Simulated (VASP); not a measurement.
# Pt (P6_3/mmc) in VASP: a series of runs

The runs below take Pt through single point, relaxation of cell and atoms, with r2SCAN.

Everything below comes from runs of VASP 6.6.1. Logs are shortened: lines on timing, memory, paths and dates and some standing lists are left out, and cuts for length are marked.

## (1) The cell of the first run

It takes space group P6_3/mmc (No. 194, hexagonal). Conventional cell: a = 2.757 Å, b = 2.757 Å, c = 9.324 Å, α = 90.00°, β = 90.00°, γ = 120.00°. Pt (site symmetry -3m) has 12 Pt at 2.76 to 2.82 Å within 3.6 Å. Within 3.6 Å of Pt (site symmetry -6m2) lie 12 Pt at 2.76 to 2.82 Å.

## (2) Single point, r2SCAN

POSCAR reads:

```
Pt
1.0
    2.7572531897      0.0000000000      0.0000000000
   -1.3786265949      2.3878513070      0.0000000000
    0.0000000000      0.0000000000      9.3237496990
Pt
4
Direct
    0.0000000000      0.0000000000      0.0000000000
    0.0000000000      0.0000000000      0.5000000000
    0.3333333333      0.6666666667      0.7500000000
    0.6666666667      0.3333333333      0.2500000000
```

INCAR.step1 reads:

```
  PREC = Accurate
  ENCUT = 520
  ISMEAR = 0
  SIGMA = 0.1
  LREAL = F
  LASPH = T
  NELM = 80
  NBANDS = 28
  GGA = PE
  ALGO = Normal
  EDIFF = 1E-4
  LWAVE = T
  LCHARG = F
```

INCAR.step2 reads:

```
  PREC = Accurate
  ENCUT = 520
  EDIFF = 1E-6
  ISMEAR = 0
  SIGMA = 0.1
  LREAL = F
  LASPH = T
  NELM = 80
  ALGO = Normal
  ISIF = 2
  LWAVE = F
  LCHARG = T
  METAGGA = R2SCAN
  LMIXTAU = T
  LELF = T
  LVHAR = T
  NBANDS = 28
  ISTART = 1
```

KPOINTS reads:

```
regular mesh
0
Gamma
  9 9 2
```

Potentials or basis: VASP PAW PBE potentials, release 64 (Pt).

Command:

```
$ cat potpaw_PBE.64/Pt/POTCAR > POTCAR
$ cp INCAR.step1 INCAR
$ mpirun -np 1 vasp_std > vasp.out
$ cp INCAR.step2 INCAR
$ mpirun -np 1 vasp_std > vasp.out
```

OUTCAR:

```text
PREC = Accurate
   ENCUT = 520
   EDIFF = 1E-6
   ISMEAR = 0
   LREAL = F
   LASPH = T
   NELM = 80
   ISIF = 2
   METAGGA = R2SCAN
   ISTART = 1

 ion  position               nearest neighbor table
   1  0.000  0.000  0.000-   3 2.82   4 2.82   4 2.82   3 2.82   4 2.82   3 2.82
   2  0.000  0.000  0.500-   3 2.82   4 2.82   4 2.82   3 2.82   4 2.82   3 2.82
   3  0.333  0.667  0.750-   1 2.82   2 2.82   1 2.82   2 2.82   1 2.82   2 2.82
   4  0.667  0.333  0.250-   1 2.82   2 2.82   1 2.82   2 2.82   1 2.82   2 2.82

  LATTYP: Found a hexagonal cell.
 ALAT       =     2.7572531897
 C/A-ratio  =     3.3815355564

  Lattice vectors:

 A1 = (   2.7572531897,   0.0000000000,   0.0000000000)
 A2 = (  -1.3786265949,   2.3878513070,   0.0000000000)
 A3 = (   0.0000000000,   0.0000000000,   9.3237496990)

Analysis of symmetry for initial positions (statically):
=====================================================================
 Subroutine PRICEL returns:
 Original cell was already a primitive cell.

 Routine SETGRP: Setting up the symmetry group for a
 hexagonal supercell.

 Subroutine GETGRP returns: Found 24 space group operations
 (whereof 12 operations were pure point group operations)
 out of a pool of 24 trial point group operations.

The static configuration has the point symmetry D_3d.
 The point group associated with its full space group is D_6h.

Analysis of symmetry for dynamics (positions and initial velocities):
=====================================================================
 Subroutine PRICEL returns:
 Original cell was already a primitive cell.

 Routine SETGRP: Setting up the symmetry group for a
 hexagonal supercell.

 Subroutine GETGRP returns: Found 24 space group operations
 (whereof 12 operations were pure point group operations)
 out of a pool of 24 trial point group operations.

The dynamic configuration has the point symmetry D_3d.
 The point group associated with its full space group is D_6h.

 Subroutine INISYM returns: Found 24 space group operations
 (whereof 12 operations are pure point group operations),
 and found     1 'primitive' translations

----------------------------------------------------------------------------------------

                                     Primitive cell

  volume of cell :      61.3867

  direct lattice vectors                    reciprocal lattice vectors
     2.757253190  0.000000000  0.000000000     0.362679787  0.209393273  0.000000000
    -1.378626595  2.387851307  0.000000000     0.000000000  0.418786545  0.000000000
     0.000000000  0.000000000  9.323749699     0.000000000  0.000000000  0.107252986

  length of vectors
     2.757253190  2.757253190  9.323749699     0.418786545  0.418786545  0.107252986

  position of ions in fractional coordinates (direct lattice)
     0.000000000  0.000000000  0.000000000
     0.000000000  0.000000000  0.500000000
     0.333333333  0.666666667  0.750000000
     0.666666667  0.333333333  0.250000000

  ion indices of the primitive-cell ions
   primitive index   ion index
                 1           1
                 2           2
                 3           3
                 4           4

----------------------------------------------------------------------------------------

 KPOINTS: regular mesh

Automatic generation of k-mesh.
 Grid dimensions read from file:
 generate k-points for:    9    9    2

 Generating k-lattice:

  Cartesian coordinates                     Fractional coordinates (reciprocal lattice)
     0.040297754  0.023265919  0.000000000     0.111111111 -0.000000000  0.000000000
     0.000000000  0.046531838  0.000000000     0.000000000  0.111111111  0.000000000
     0.000000000  0.000000000  0.053626493     0.000000000  0.000000000  0.500000000

  Length of vectors
     0.046531838  0.046531838  0.053626493

  Shift w.r.t. Gamma in fractional coordinates (k-lattice)
     0.000000000  0.000000000  0.000000000

 Subroutine IBZKPT returns following result:
 ===========================================

 Found     24 irreducible k-points:

 Following reciprocal coordinates:
            Coordinates               Weight
  0.000000  0.000000  0.000000      1.000000
  0.111111  0.000000  0.000000      6.000000
  0.222222  0.000000  0.000000      6.000000
  0.333333 -0.000000  0.000000      6.000000
  0.444444  0.000000  0.000000      6.000000
  0.111111  0.111111  0.000000      6.000000
[... 16 lines left out ...]
  0.333333  0.222222  0.500000     12.000000
  0.333333  0.333333  0.500000      2.000000
   k-points           NKPTS =     24   k-points in BZ     NKDIM =     24   number of bands    NBANDS=     28
   number of dos      NEDOS =    301   number of ions     NIONS =      4
   total plane-waves  NPLWV =  40320
   dimension x,y,z NGX =    24 NGY =   24 NGZ =   70
   dimension x,y,z NGXF=    48 NGYF=   48 NGZF=  140
   ions per type =               4
   NGX,Y,Z   is equivalent  to a cutoff of  14.47, 14.47, 12.48 a.u.
   NGXF,Y,Z  is equivalent  to a cutoff of  28.94, 28.94, 24.96 a.u.
 SYSTEM =  unknown system
   PREC   = accura    normal or accurate (medium, high low for compatibility)
   ISTART =      1    job   : 0-new  1-cont  2-samecut
   ICHARG =      0    charge: 1-file 2-atom 10-const
   ISPIN  =      1    spin polarized calculation?
   LNONCOLLINEAR =      F non collinear calculations
   LSORBIT =      F    spin-orbit coupling
   LASPH  =      T    aspherical Exc in radial PAW
   ENCUT  =  520.0 eV  38.22 Ry    6.18 a.u.   5.13  5.13 17.34*2*pi/ulx,y,z
   NELM   =     80;   NELMIN=  2; NELMDL=  0     # of ELM steps
   EDIFF  = 0.1E-05   stopping-criterion for ELM
   LREAL  =      F    real-space projection
   EDIFFG = 0.1E-04   stopping-criterion for IOM
   NSW    =      0    number of steps for IOM
   IBRION =     -1    ionic relax: 0-MD 1-quasi-New 2-CG
   NFREE  =      0    steps in history (QN), initial steepest desc. (CG)
   ISIF   =      2    stress and relaxation
   ISYM   =      2    0-nonsym 1-usesym 2-fastsym
   POTIM  = 0.5000    time-step for ionic-motion
   TEBEG  =    0.0;   TEEND  =   0.0 temperature during run
   PSTRESS=    0.0 pullay stress
   NELECT =      40.0000    total number of electrons
   NUPDOWN=      -1.0000    fix difference up-down
   EMIN   =  10.00;   EMAX   =-10.00  energy-range for DOS
   EFERMI =   0.00;   METHOD = LEGACY
   ISMEAR =     0;   SIGMA  =   0.10  broadening in eV -4-tet -1-fermi 0-gaus
   EFERMI_NEDOS =   21; number of points for ismear=-14 and -15
   IALGO  =     38    algorithm
   IMIX   =      4    mixing-type and parameters
     AMIX     =   0.40;   BMIX     =  1.00
     AMIX_MAG =   1.60;   BMIX_MAG =  1.00
  volume/ion in A,a.u.               =      15.35       103.56
  Fermi-wavevector in a.u.,A,eV,Ry     =   1.419286  2.682062 27.407213  2.014373
  Thomas-Fermi vector in A             =   2.540323
   LORBIT       =      0    0 simple, 1 ext, 2 COOP (PROOUT), +10 PAW based schemes
   METAGGA = R2SCAN    functional components
   LHFCALC =     F    Hartree Fock is set to
   AEXX    =    0.0000 exact exchange contribution
   IVDW    =     0    specifies the selected vdW correction
   LEPSILON=     F    determine dielectric tensor
   LRPA    =     F    only Hartree local field effects (RPA)
 non-spin polarized calculation
 Gauss-broadening in eV      SIGMA  =   0.10
  energy-cutoff  :      520.00
  volume of cell :       61.39
 maximum number of plane-waves:      1671
 NGX is ok and might be reduce to    24
   NGX = 11   NGY = 11   NGZ = 35

 number of electron      40.0000009 magnetization

 Free energy of the ion-electron system (eV)
  ---------------------------------------------------
  ext. energy  EPLUGINS =         0.00000000
  ---------------------------------------------------
  free energy    TOTEN  =      -205.90296462 eV

  energy without entropy =     -205.86013608  energy(sigma->0) =     -205.88155035

 E-fermi :  10.7357     XC(G=0): -14.5067

 val. band max:       10.7338699899   @ k =   0.3333  -0.0000   0.0000
 cond. band min:      10.7597510192   @ k =   0.2222   0.1111   0.0000
 fundamental gap:      0.0258810293
 Fermi energy:        10.7357163064

 k-point     1 :       0.0000    0.0000    0.0000
  band No.  band energies     occupation
      1       0.3905      2.00000
      2       2.3243      2.00000
      3       2.3292      2.00000
      4       3.1834      2.00000
      5       6.4576      2.00000
      6       6.5129      2.00000
[... 20 lines left out ...]
     27      24.1145      0.00000
     28      26.1477      0.00000

 k-point     2 :       0.1111    0.0000    0.0000
  band No.  band energies     occupation
      1       0.8515      2.00000
      2       2.7631      2.00000
      3       2.7679      2.00000
      4       3.5936      2.00000
      5       6.0695      2.00000
      6       6.2743      2.00000
[... 20 lines left out ...]
     27      24.3047      0.00000
     28      26.8316      0.00000

 k-point     3 :       0.2222    0.0000    0.0000
  band No.  band energies     occupation
      1       2.0691      2.00000
      2       3.6812      2.00000
      3       3.6843      2.00000
      4       4.4094      2.00000
      5       5.5301      2.00000
      6       5.7633      2.00000
[... 20 lines left out ...]
     27      24.4437      0.00000
     28      25.0888      0.00000

 k-point     4 :       0.3333   -0.0000    0.0000
  band No.  band energies     occupation
      1       3.2611      2.00000
      2       3.8413      2.00000
      3       3.9730      2.00000
      4       4.4014      2.00000
      5       5.1460      2.00000
      6       5.2175      2.00000
[... 20 lines left out ...]
     27      21.8412      0.00000
     28      22.4135      0.00000

 k-point     5 :       0.4444    0.0000    0.0000
  band No.  band energies     occupation
      1       3.4007      2.00000
      2       3.5766      2.00000
      3       3.8504      2.00000
      4       4.2667      2.00000
      5       4.7308      2.00000
      6       5.2364      2.00000
[... 20 lines left out ...]
     27      18.6395      0.00000
     28      20.8983      0.00000

 k-point     6 :       0.1111    0.1111    0.0000
  band No.  band energies     occupation
      1       1.7085      2.00000
      2       3.5007      2.00000
      3       3.5068      2.00000
      4       4.2886      2.00000
      5       5.6480      2.00000
      6       5.9898      2.00000
[... 463 lines left out ...]
      5       4.5842      2.00000
      6       4.5842      2.00000
[... 20 lines left out ...]
     27      19.1051      0.00000
     28      19.1051      0.00000

 k-point    22 :       0.2222    0.2222    0.5000
  band No.  band energies     occupation
      1       4.3654      2.00000
      2       4.3654      2.00000
      3       4.8384      2.00000
      4       4.8384      2.00000
      5       5.6199      2.00000
      6       5.6199      2.00000
[... 20 lines left out ...]
     27      21.2252      0.00000
     28      21.2252      0.00000

 k-point    23 :       0.3333    0.2222    0.5000
  band No.  band energies     occupation
      1       4.6849      2.00000
      2       4.6849      2.00000
      3       4.7710      2.00000
      4       4.7710      2.00000
      5       5.2559      2.00000
      6       5.2559      2.00000
[... 20 lines left out ...]
     27      19.3113      0.00000
     28      19.3113      0.00000

 k-point    24 :       0.3333    0.3333    0.5000
  band No.  band energies     occupation
      1       4.8669      2.00000
      2       4.8669      2.00000
      3       5.2670      2.00000
      4       5.2670      2.00000
      5       5.6709      2.00000
      6       5.6709      2.00000
[... 20 lines left out ...]
     27      20.5349      0.00000
     28      20.5349      0.00000

------------------------ aborting loop because EDIFF is reached ----------------------------------------

  FORCE on cell =-STRESS in cart. coord.  units (eV):
  Direction    XX          YY          ZZ          XY          YZ          ZX
  --------------------------------------------------------------------------------------
  -------------------------------------------------------------------------------------
  Total        0.3097800      0.3097800      0.0824370     -0.0000000      0.0000000      0.0000000
  in kB        8.0851745      8.0851745      2.1515844     -0.0000000      0.0000000      0.0000000
  external PRESSURE =       6.1073112 kB  Pullay stress =       0.0000000 kB

 VOLUME and BASIS-vectors are now :
 -----------------------------------------------------------------------------
  energy-cutoff  :      520.00
  volume of cell :       61.39
      direct lattice vectors                 reciprocal lattice vectors
     2.757253190  0.000000000  0.000000000     0.362679787  0.209393273  0.000000000
    -1.378626595  2.387851307  0.000000000     0.000000000  0.418786545  0.000000000
     0.000000000  0.000000000  9.323749699     0.000000000  0.000000000  0.107252986

 POSITION                                       TOTAL-FORCE (eV/Angst)
 -----------------------------------------------------------------------------------
      0.00000      0.00000      0.00000        -0.000000      0.000000      0.000000
      0.00000      0.00000      4.66187        -0.000000      0.000000      0.000000
     -0.00000      1.59190      6.99281         0.000000     -0.000000      0.000000
      1.37863      0.79595      2.33094        -0.000000      0.000000     -0.000000
 -----------------------------------------------------------------------------------
    total drift:                                0.000000     -0.000000     -0.000000

  FREE ENERGIE OF THE ION-ELECTRON SYSTEM (eV)
  ---------------------------------------------------
  free  energy   TOTEN  =      -205.9029646175 eV

  energy  without entropy=     -205.8601360821  energy(sigma->0) =     -205.88155035
```

Run time: 70 s. Hardware: 1 thread of Intel Xeon 6975P-C (Granite Rapids), shared host; peak memory 0.21 GiB.

Results:

```yaml
Free_energy: -205.9030 eV
Pressure: 0.6 GPa
Band_gap_on_the_k_mesh: zero (band 20 reaches 11.02 eV, above the bottom of band 21 at 9.70 eV)
```

Levels at points of the mesh, in eV from the Fermi level:
```
           k point  band 16  band 17  band 18  band 19  band 20  band 21  band 22  band 23  band 24  band 25
(0.00, 0.00, 0.00)    -2.04    -2.04    -1.41    -1.41    -1.00    -1.00    -0.56    -0.22    -0.22     5.43
(0.00, 0.00, 0.50)    -2.56    -1.76    -1.76    -1.76    -1.76    -0.54    -0.54    -0.54    -0.54     8.47
```

Caveat: the PAW data sets were made with another functional, which shifts forces and pressure a little; spin-orbit coupling is left out, which moves the levels of the heavy elements.

## (3) Single point, r2SCAN

This run uses another cell than the first one, of 16.92 Å³/atom, 1.103 times its volume.

POSCAR reads:

```
Pt
1.0
    2.8937719050      0.0000000000      0.0000000000
   -1.4468859525      2.5060799825      0.0000000000
    0.0000000000      0.0000000000      9.3329855456
Pt
4
Direct
    0.0000000000      0.0000000000      0.0000000000
    0.0000000000      0.0000000000      0.5000000000
    0.3333333333      0.6666666667      0.7500000000
    0.6666666667      0.3333333333      0.2500000000
```

INCAR.step1 reads:

```
SYSTEM = Pt
PREC = Accurate ; ENCUT = 520
ISMEAR = 0 ; SIGMA = 0.1
LREAL = .False. ; LASPH = .True.
NELM = 80 ; NBANDS = 28
GGA = PE ; ALGO = Normal
EDIFF = 1E-4 ; LWAVE = .True.
LCHARG = .False.
```

INCAR.step2 reads:

```
SYSTEM = Pt
PREC = Accurate ; ENCUT = 520
EDIFF = 1E-6 ; ISMEAR = 0
SIGMA = 0.1 ; LREAL = .False.
LASPH = .True. ; NELM = 80
ALGO = Normal ; ISIF = 2
LWAVE = .False. ; LCHARG = .True.
METAGGA = R2SCAN ; LMIXTAU = .True.
LELF = .True. ; LVHAR = .True.
NBANDS = 28 ; ISTART = 1
```

KPOINTS reads:

```
regular mesh
0
Gamma
  9 9 2
  0 0 0
```

Potentials or basis: VASP PAW PBE potentials, release 64 (Pt).

Command:

```
$ cat potpaw_PBE.64/Pt/POTCAR > POTCAR
$ cp INCAR.step1 INCAR
$ mpirun -np 1 vasp_std > vasp.out
$ cp INCAR.step2 INCAR
$ mpirun -np 1 vasp_std > vasp.out
```

Wall time 73 s (1 thread of Intel Xeon 6975P-C (Granite Rapids), shared host); peak memory 0.21 GiB.

Results (log left out):

- Free energy: -205.4567 eV
- Pressure: -19.8 GPa
- Band gap on the k mesh: zero (band 20 reaches 9.23 eV, above the bottom of band 21 at 8.09 eV)

Stress tensor (GPa, compression positive):
```
-20.96   0.00   0.00
  0.00 -20.96   0.00
  0.00   0.00 -17.45
```

Levels at points of the mesh, in eV from the Fermi level:
```
           k point  band 16  band 17  band 18  band 19  band 20  band 21  band 22  band 23  band 24  band 25
(0.00, 0.00, 0.00)    -1.89    -1.89    -1.35    -1.35    -0.85    -0.85    -0.11    -0.11     0.25     5.41
(0.00, 0.00, 0.50)    -1.88    -1.60    -1.60    -1.60    -1.60    -0.45    -0.45    -0.45    -0.45     8.61
```

Caveat: the PAW data sets were made with another functional, which shifts forces and pressure a little; spin-orbit coupling is left out, which moves the levels of the heavy elements.

[end of part 1 of 2]

The «fundamental gap» in VASP's log is the distance between the sampled levels on either side of the Fermi energy, which even a metal has on a finite mesh.
